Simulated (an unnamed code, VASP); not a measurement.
**Cross-check of GaSb between VASP and the unnamed code**

One calculation is typed for both programs; each brings its own data sets. How far apart do they land? The cell is taken from a series of runs on this material, whose earlier steps may have relaxed, scaled, displaced or heated it; both programs get it as it stands.

Program: the unnamed code. Level of theory: plane waves, with VASP 6.6.1 beside it; PBE0 form with 5 % exact exchange. Results are calculated unless marked as measured.

## Step 1: Starting point

Symmetry: F-43m, No. 216, cubic system. Conventional cell: a = 6.118 Å, b = 6.118 Å, c = 6.118 Å, α = 90.00°, β = 90.00°, γ = 90.00°. Nearest to Ga lie 4 Sb at 2.65 Å. Nearest to Sb lie 4 Ga at 2.65 Å. Farther neighbours are not listed.

As a file:

```cif
data_structure
_symmetry_space_group_name_H-M 'P 1'
_symmetry_Int_Tables_number 1
_cell_length_a 4.3261
_cell_length_b 4.3261
_cell_length_c 4.3261
_cell_angle_alpha 60.000
_cell_angle_beta 60.000
_cell_angle_gamma 60.000
_cell_volume 57.25
loop_
_atom_site_label
_atom_site_type_symbol
_atom_site_fract_x
_atom_site_fract_y
_atom_site_fract_z
_atom_site_occupancy
Ga1 Ga 0.00000 0.00000 0.00000 1
Sb2 Sb 0.25000 0.25000 0.25000 1
```

## Step 2: VASP: G0W0 gap, PBE0 form with 5 % exact exchange

Quasiparticle shifts depend on high empty states and on the cores, so they are the hardest test of two PAW sets.

Lines of VASP's logs that name or quote its potential files are left out.

The run reads the wave functions of an earlier VASP run, which isn't shown here.

File INCAR:

```
SYSTEM = GaSb
PREC = Accurate
ENCUT = 430
ISMEAR = 0
SIGMA = 0.01
LREAL = .FALSE.
LHFCALC = .TRUE.
AEXX = 0.25
GGA = PE
LASPH = .TRUE.
NBANDS = 256
PRECFOCK = Fast
ALGO = EVGW0
NELMGW = 1
ENCUTGW = 150
NOMEGA = 64
NBANDSGW = 24
LWAVE = .FALSE.
LCHARG = .FALSE.
```

File POSCAR:

```
GaSb
1.0
    0.0000000000      3.0590000000      3.0590000000
    3.0590000000      0.0000000000      3.0590000000
    3.0590000000      3.0590000000      0.0000000000
Ga Sb
1 1
Direct
    0.0000000000      0.0000000000      0.0000000000
    0.2500000000      0.2500000000      0.2500000000
```

File KPOINTS:

```
Automatic mesh
0
Gamma
6 6 6
0 0 0
```

The projector-augmented-wave data sets are Ga_d_GW and Sb_d_GW (PBE family, release 64).

Run with:

```
$ mpirun -np 8 vasp_std
```

Numbers of over 12 decimals in the logs are rounded to 6 here.

The log of the run:

```text
[banner, memory and clock lines left out]
running    8 mpi-ranks, on    1 nodes
 distrk:  each k-point on    8 cores,    1 groups
 distr:  one band on    1 cores,    8 groups

 POSCAR found type information on POSCAR GaSb
 POSCAR found :  2 types and       2 ions
|                                                                             |
|           W    W    AA    RRRRR   N    N  II  N    N   GGGG   !!!           |
|           W    W   A  A   R    R  NN   N  II  NN   N  G    G  !!!           |
|           W    W  A    A  R    R  N N  N  II  N N  N  G       !!!           |
|           W WW W  AAAAAA  RRRRR   N  N N  II  N  N N  G  GGG   !            |
|           WW  WW  A    A  R   R   N   NN  II  N   NN  G    G                |
|           W    W  A    A  R    R  N    N  II  N    N   GGGG   !!!           |
|                                                                             |
|     For optimal performance we recommend to set                             |
|       NCORE = 2 up to number-of-cores-per-socket                            |
|     NCORE specifies how many cores store one orbital (NPAR=cpu/NCORE).      |
|     This setting can greatly improve the performance of VASP for DFT.       |
|     The default, NCORE=1 might be grossly inefficient on modern             |
|     multi-core architectures or massively parallel machines. Do your [...]  |
|     Unfortunately you need to use the default for GW and RPA                |
|     calculations (for HF NCORE is supported but not extensively tested      |
|     yet).                                                                   |
|                                                                             |

|                                                                             |
|           W    W    AA    RRRRR   N    N  II  N    N   GGGG   !!!           |
|           W    W   A  A   R    R  NN   N  II  NN   N  G    G  !!!           |
|           W    W  A    A  R    R  N N  N  II  N N  N  G       !!!           |
|           W WW W  AAAAAA  RRRRR   N  N N  II  N  N N  G  GGG   !            |
|           WW  WW  A    A  R   R   N   NN  II  N   NN  G    G                |
|           W    W  A    A  R    R  N    N  II  N    N   GGGG   !!!           |
|                                                                             |
|     The default for ENCUTGWSOFT is different in this version of VASP.       |
|     please manually set ENCUTGWSOFT =150 in the INCAR file.                 |
|                                                                             |

 LDA part: xc-table for (Slater+PW92), standard interpolation
 found WAVECAR, reading the header
 POSCAR, INCAR and KPOINTS ok, starting setup
 FFT: planning ... GRIDC
 FFT: planning ... GRID_SOFT
 FFT: planning ... GRID
 reading WAVECAR
 the WAVECAR file was read successfully
 initial charge from wavefunction

 The Fermi energy was updated, please check that it is located mid-gap
 values below the HOMO (VB) or above the LUMO (CB) will cause erroneous energies
 E-fermi :   3.8478

 calculate exact exchange contribution
 the WAVEDER file was read successfully
energies w=
    0.000    0.000    0.607    0.000    1.212    0.000    1.815    0.000
    2.414    0.000    3.008    0.000    3.596    0.000    4.177    0.000
    4.751    0.000    5.317    0.000    5.876    0.000    6.427    0.000
    6.970    0.000    7.506    0.000    8.036    0.000    8.559    0.000
    9.077    0.000    9.590    0.000   10.099    0.000   10.605    0.000
   11.109    0.000   11.612    0.000   12.115    0.000   12.620    0.000
   13.127    0.000   13.637    0.000   14.153    0.000   14.676    0.000
   15.206    0.000   15.747    0.000   16.299    0.000   16.865    0.000
   17.446    0.000   18.046    0.000   18.667    0.000   19.311    0.000
   19.983    0.000   20.686    0.000   21.424    0.000   22.203    0.000
   23.027    0.000   23.904    0.000   24.841    0.000   25.848    0.000
   26.935    0.000   28.115    0.000   29.403    0.000   30.819    0.000
   32.385    0.000   34.131    0.000   36.093    0.000   38.315    0.000
   40.860    0.000   43.804    0.000   47.252    0.000   51.349    0.000
   56.299    0.000   62.399    0.000   70.099    0.000   80.116    0.000
   93.666    0.000  112.989    0.000  142.719    0.000  194.236    0.000
 responsefunction array rank=     264
 LDA part: xc-table for (Slater+PW92), standard interpolation

 allocating   8 responsefunctions rank=   264
 shmem allocating  64 responsefunctions rank=   264
 response function shared by NCSHMEM nodes    1
 Doing            8  frequencies on each core in blocks of           64
NQ=   1    0.0000    0.0000    0.0000,
|.........|.........|.........|.........|.........|.........|.........|.........
 performed       1660000 updates of chi_q(r,r)
 total number of BLAS operations        890.96 Gflops
NQ=   2    0.1667    0.0000    0.0000,
|.........|.........|.........|.........|.........|.........|.........|.........
 performed       4155000 updates of chi_q(r,r)
 total number of BLAS operations       2021.94 Gflops
NQ=   3    0.3333    0.0000    0.0000,
|.........|.........|.........|.........|.........|.........|.........|.........
 performed       6650000 updates of chi_q(r,r)
 total number of BLAS operations       3096.61 Gflops
NQ=   4    0.5000    0.0000    0.0000,
|.........|.........|.........|.........|.........|.........|.........|.........
 performed       8850000 updates of chi_q(r,r)
 total number of BLAS operations       4127.76 Gflops
NQ=   5    0.1667    0.1667    0.0000,
|.........|.........|.........|.........|.........|.........|.........|.........
 performed      11345000 updates of chi_q(r,r)
 total number of BLAS operations       5297.07 Gflops
NQ=   6    0.3333    0.1667    0.0000,
|.........|.........|.........|.........|.........|.........|.........|.........
 performed      14897000 updates of chi_q(r,r)
 total number of BLAS operations       6893.43 Gflops
NQ=   7    0.5000    0.1667    0.0000,
|.........|.........|.........|.........|.........|.........|.........|.........
 performed      18449000 updates of chi_q(r,r)
 total number of BLAS operations       8544.13 Gflops
NQ=   8   -0.3333    0.1667    0.0000,
|.........|.........|.........|.........|.........|.........|.........|.........
 performed      22001000 updates of chi_q(r,r)
 total number of BLAS operations      10236.18 Gflops
NQ=   9   -0.1667    0.1667    0.0000,
|.........|.........|.........|.........|.........|.........|.........|.........
 performed      25160000 updates of chi_q(r,r)
 total number of BLAS operations      11643.89 Gflops
NQ=  10    0.3333    0.3333    0.0000,
|.........|.........|.........|.........|.........|.........|.........|.........
 performed      27655000 updates of chi_q(r,r)
 total number of BLAS operations      12774.87 Gflops
NQ=  11    0.5000    0.3333    0.0000,
|.........|.........|.........|.........|.........|.........|.........|.........
 performed      31207000 updates of chi_q(r,r)
 total number of BLAS operations      14344.40 Gflops
NQ=  12   -0.3333    0.3333    0.0000,
|.........|.........|.........|.........|.........|.........|.........|.........
 performed      34366000 updates of chi_q(r,r)
 total number of BLAS operations      15752.11 Gflops
NQ=  13    0.5000    0.5000    0.0000,
|.........|.........|.........|.........|.........|.........|.........|.........
 performed      36394000 updates of chi_q(r,r)
 total number of BLAS operations      16610.72 Gflops
NQ=  14    0.5000    0.3333    0.1667,
|.........|.........|.........|.........|.........|.........|.........|.........
 performed      40315000 updates of chi_q(r,r)
 total number of BLAS operations      18372.73 Gflops
NQ=  15   -0.3333    0.3333    0.1667,
|.........|.........|.........|.........|.........|.........|.........|.........
 performed      44039000 updates of chi_q(r,r)
 total number of BLAS operations      20060.54 Gflops
NQ=  16   -0.3333    0.5000    0.1667,
|.........|.........|.........|.........|.........|.........|.........|.........
 performed      47210000 updates of chi_q(r,r)
 total number of BLAS operations      21497.78 Gflops
 resolving degeneracies of screened two electron integrals

 calculate QP shifts <psi_nk| G(iteration)W_0 |psi_nk>: iteration 1
 entering main loop
```

OUTCAR, selected parts (step 2):

```text
ion  position               nearest neighbor table
   1  0.000  0.000  0.000-   2 2.65   2 2.65   2 2.65   2 2.65
   2  0.250  0.250  0.250-   1 2.65   1 2.65   1 2.65   1 2.65

  LATTYP: Found a face centered cubic cell.
 ALAT       =     6.1180000000

 Subroutine GETGRP returns: Found 24 space group operations
 (whereof 24 operations were pure point group operations)

The static configuration has the point symmetry T_d .

 Found     16 irreducible k-points:

   k-points           NKPTS =     16   k-points in BZ     NKDIM =    216   number of bands    NBANDS=    256

   dimension x,y,z NGX =    30 NGY =   30 NGZ =   30
   dimension x,y,z NGXF=    60 NGYF=   60 NGZF=   60

   ENCUT  =  430.0 eV  31.60 Ry    5.62 a.u.   7.31  7.31  7.31*2*pi/ulx,y,z

   NELECT =      28.0000    total number of electrons

  energy-cutoff  :      430.00
  volume of cell :       57.25
      direct lattice vectors                 reciprocal lattice vectors
     0.000000000  3.059000000  3.059000000    -0.163452109  0.163452109  0.163452109
     3.059000000  0.000000000  3.059000000     0.163452109 -0.163452109  0.163452109
     3.059000000  3.059000000  0.000000000     0.163452109  0.163452109 -0.163452109

 k-points in reciprocal lattice and weights: Automatic mesh
   0.00000000  0.00000000  0.00000000       0.005
   0.16666667  0.00000000  0.00000000       0.037
   0.33333333  0.00000000  0.00000000       0.037
   0.50000000  0.00000000  0.00000000       0.019
   0.16666667  0.16666667  0.00000000       0.028
   0.33333333  0.16666667  0.00000000       0.111
   0.50000000  0.16666667  0.00000000       0.111
  -0.33333333  0.16666667  0.00000000       0.111
  -0.16666667  0.16666667  0.00000000       0.056
[...]
-0.33333333  0.33333333  0.16666667       0.111
  -0.33333333  0.50000000  0.16666667       0.056

 E-fermi :   3.8478

 QP shifts <psi_nk| G(iteration)W_0 |psi_nk>: iteration 1
 for sc-GW calculations column KS-energies equals QP-energies in previous step
 and V_xc(KS)=  KS-energies - (<T + V_ion + V_H > + <T+V_H+V_ion>^1  + <V_x>^1)
 k-point   1 :       0.0000    0.0000    0.0000
  band No.  KS-energies  QP-energies   sigma(KS)   V_xc(KS)     V^pw_x(r,r')   Z            occupation Imag(sigma)
    ...
     11      -9.5918      -9.0193     -12.0888     -12.9207     -17.2445       0.6881       2.0000       0.7825
     12       3.1382       3.0954     -12.3041     -12.2505     -12.8098       0.7978       2.0000       0.0656
     13       3.1382       3.0954     -12.3041     -12.2505     -12.8098       0.7978       2.0000       0.0656
     14       3.1382       3.0954     -12.3041     -12.2505     -12.8098       0.7978       2.0000       0.0656
     15       4.5574       4.3882     -11.5297     -11.3184      -7.8629       0.8010       0.0000      -0.0649
     16       7.2293       6.8451      -9.6258      -9.1384      -5.7423       0.7884       0.0000      -0.1090
     17       7.2293       6.8451      -9.6258      -9.1384      -5.7423       0.7884       0.0000      -0.1090
     18       7.2293       6.8451      -9.6258      -9.1384      -5.7423       0.7884       0.0000      -0.1090
    ...

 k-point   2 :       0.1667    0.0000    0.0000
  band No.  KS-energies  QP-energies   sigma(KS)   V_xc(KS)     V^pw_x(r,r')   Z            occupation Imag(sigma)
    ...
     11      -9.2797      -8.7186     -12.1601     -12.9684     -17.2034       0.6941       2.0000       0.7659
     12       0.3156       0.4028     -11.9534     -12.0655     -13.0712       0.7776       2.0000       0.1070
     13       2.7078       2.6718     -12.0889     -12.0437     -12.6870       0.7964       2.0000       0.0684
     14       2.7078       2.6718     -12.0889     -12.0437     -12.6870       0.7964       2.0000       0.0684
     15       5.4419       5.1741     -10.5560     -10.2202      -6.9249       0.7974       0.0000      -0.0793
     16       7.8160       7.4152      -9.7827      -9.2717      -5.7464       0.7842       0.0000      -0.1189
     17       7.8160       7.4152      -9.7827      -9.2717      -5.7464       0.7842       0.0000      -0.1189
     18       8.4962       8.0736     -10.1314      -9.5919      -5.9000       0.7834       0.0000      -0.1301
    ...

 k-point   3 :       0.3333    0.0000    0.0000
  band No.  KS-energies  QP-energies   sigma(KS)   V_xc(KS)     V^pw_x(r,r')   Z            occupation Imag(sigma)
    ...
     11      -8.4415      -7.9135     -12.4067     -13.1527     -17.1372       0.7077       2.0000       0.7055
     12      -2.5470      -2.3183     -11.5791     -11.8857     -14.0000       0.7458       2.0000       0.2333
     13       2.0998       2.0764     -11.9290     -11.8994     -12.7303       0.7908       2.0000       0.0757
     14       2.0998       2.0764     -11.9290     -11.8994     -12.7303       0.7908       2.0000       0.0757
     15       4.9820       4.6968     -10.1383      -9.7821      -6.6099       0.8007       0.0000      -0.0782
     16       8.2908       7.8643      -9.4768      -8.9319      -5.3214       0.7828       0.0000      -0.1293
     17       8.2908       7.8643      -9.4768      -8.9319      -5.3214       0.7828       0.0000      -0.1293
     18      11.1476      10.5352      -8.7754      -7.9813      -3.8309       0.7713       0.0000      -0.2329
    ...

 k-point   4 :       0.5000    0.0000    0.0000
  band No.  KS-energies  QP-energies   sigma(KS)   V_xc(KS)     V^pw_x(r,r')   Z            occupation Imag(sigma)
    ...
     11      -7.7744      -7.2757     -12.7362     -13.4313     -17.2012       0.7174       2.0000       0.6442
     12      -3.9120      -3.6052     -11.1941     -11.6121     -14.2288       0.7342       2.0000       0.3387
     13       1.8638       1.8451     -11.8923     -11.8686     -12.7794       0.7886       2.0000       0.0789
     14       1.8638       1.8451     -11.8923     -11.8686     -12.7794       0.7886       2.0000       0.0789
     15       4.7746       4.4885     -10.1139      -9.7574      -6.6341       0.8025       0.0000      -0.0766
     16       8.2548       7.8217      -9.2375      -8.6856      -5.1168       0.7848       0.0000      -0.1281
     17       8.2548       7.8217      -9.2375      -8.6856      -5.1168       0.7848       0.0000      -0.1281
     18      11.0235      10.3360      -6.9863      -6.1057      -2.2302       0.7809       0.0000      -0.2120
    ...

[... 4 further parts left out ...]
```

## Correction: the share of exact exchange, and the frequency grid

The two programs did not start from the same functional. The comparison was meant to have 5 % exact exchange, as the headings say and as the unnamed code was given, but the INCAR of VASP's run of step 2 has AEXX = 0.25. That is a valid input, so VASP had no reason to object, and the first comparison says nothing about the programs. The ground state, the empty bands and the GW step all have to be run again with the right share.

The frequency grid is coarse too. NOMEGA = 64 has to cover frequencies up to 194 eV, and near 10 eV its points are 0.51 eV apart. A coarse grid also brings a wide broadening, because the default CSHIFT goes as OMEGAMAX/NOMEGA, and that shifts the quasiparticle levels.

The rerun takes more frequencies, sets the end of the grid's dense part (OMEGAMAX), and fixes CSHIFT so that grid and broadening can be tested one at a time. After a fresh ground state and empty bands, the GW step runs with these changes:

```diff
-AEXX = 0.25
+AEXX = 0.05
-NOMEGA = 64
+NOMEGA = 384
+MAXMEM = 1400
+OMEGAMAX = 30
+CSHIFT = 0.2
```

MAXMEM only caps each rank's memory. Started by `mpirun -np 32 vasp_std`, it gives these band edges in OUTCAR:

```text
 k-point   1 :       0.0000    0.0000    0.0000
  band No.  KS-energies  QP-energies   sigma(KS)   V_xc(KS)     V^pw_x(r,r')   Z            occupation Imag(sigma)
    ...
     14       3.6657       3.2694     -12.2848     -11.7623     -12.7352       0.7586       2.0000       0.0081
     15       3.9559       4.0861     -11.8332     -12.0038      -8.2243       0.7633       0.0000      -0.0661
```

All runs of the test:

| run | NOMEGA | OMEGAMAX (eV) | CSHIFT (eV) | spacing near 10 eV (eV) | gap (eV) |
| --- | --- | --- | --- | --- | --- |
| first run | 64 | default | default | 0.51 | 1.293 |
| with AEXX mended | 64 | default | default | 0.34 | 0.866 |
| test | 192 | 30 | 0.4 | 0.12 | 0.848 |
| test | 192 | 30 | 0.2 | 0.12 | 0.818 |
| rerun | 384 | 30 | 0.2 | 0.11 | 0.817 |
| test | 384 | 30 | 0.1 | 0.11 | 0.805 |

Doubling the grid from 192 to 384 points moves the gap by 1 meV. By the logs the larger grid is hardly any finer near 10 eV, so it doesn't test the spacing there. Halving the broadening from 0.4 to 0.2 eV moves it by 30 meV, and halving it again by 12 meV. Apart from that spacing, the frequency integration is now good to about 0.03 eV. The first run was on 8 MPI ranks of Intel Xeon 6975P-C (Granite Rapids), shared host. The new runs used another build of VASP 6.6.1, on 32 MPI ranks of AMD EPYC (Zen 3) in a virtual machine, shared host.

The quasiparticle gap on this mesh is 0.82 eV, not 1.29 eV: the first set-up put it 0.48 eV (58 %) too high. Convergence in the bands, the response cutoff and the k mesh is a separate matter, which this test doesn't settle.

[end of part 1 of 2]

[Lines on the potential files, build, host, timing and source positions are cut from VASP's logs without a mark.]

[Logs are printed without paths, hosts, clocks, repeated set-up lines and the standing remarks that a program may print on its own settings, such as how far it seeks lower states.]

[Hosts, paths, dates, database ids (printed as entryN), source tags and the programs' standing remarks are cut or masked in the printed files.]

[VASP runs that did not converge can be left out without a line of their own.]
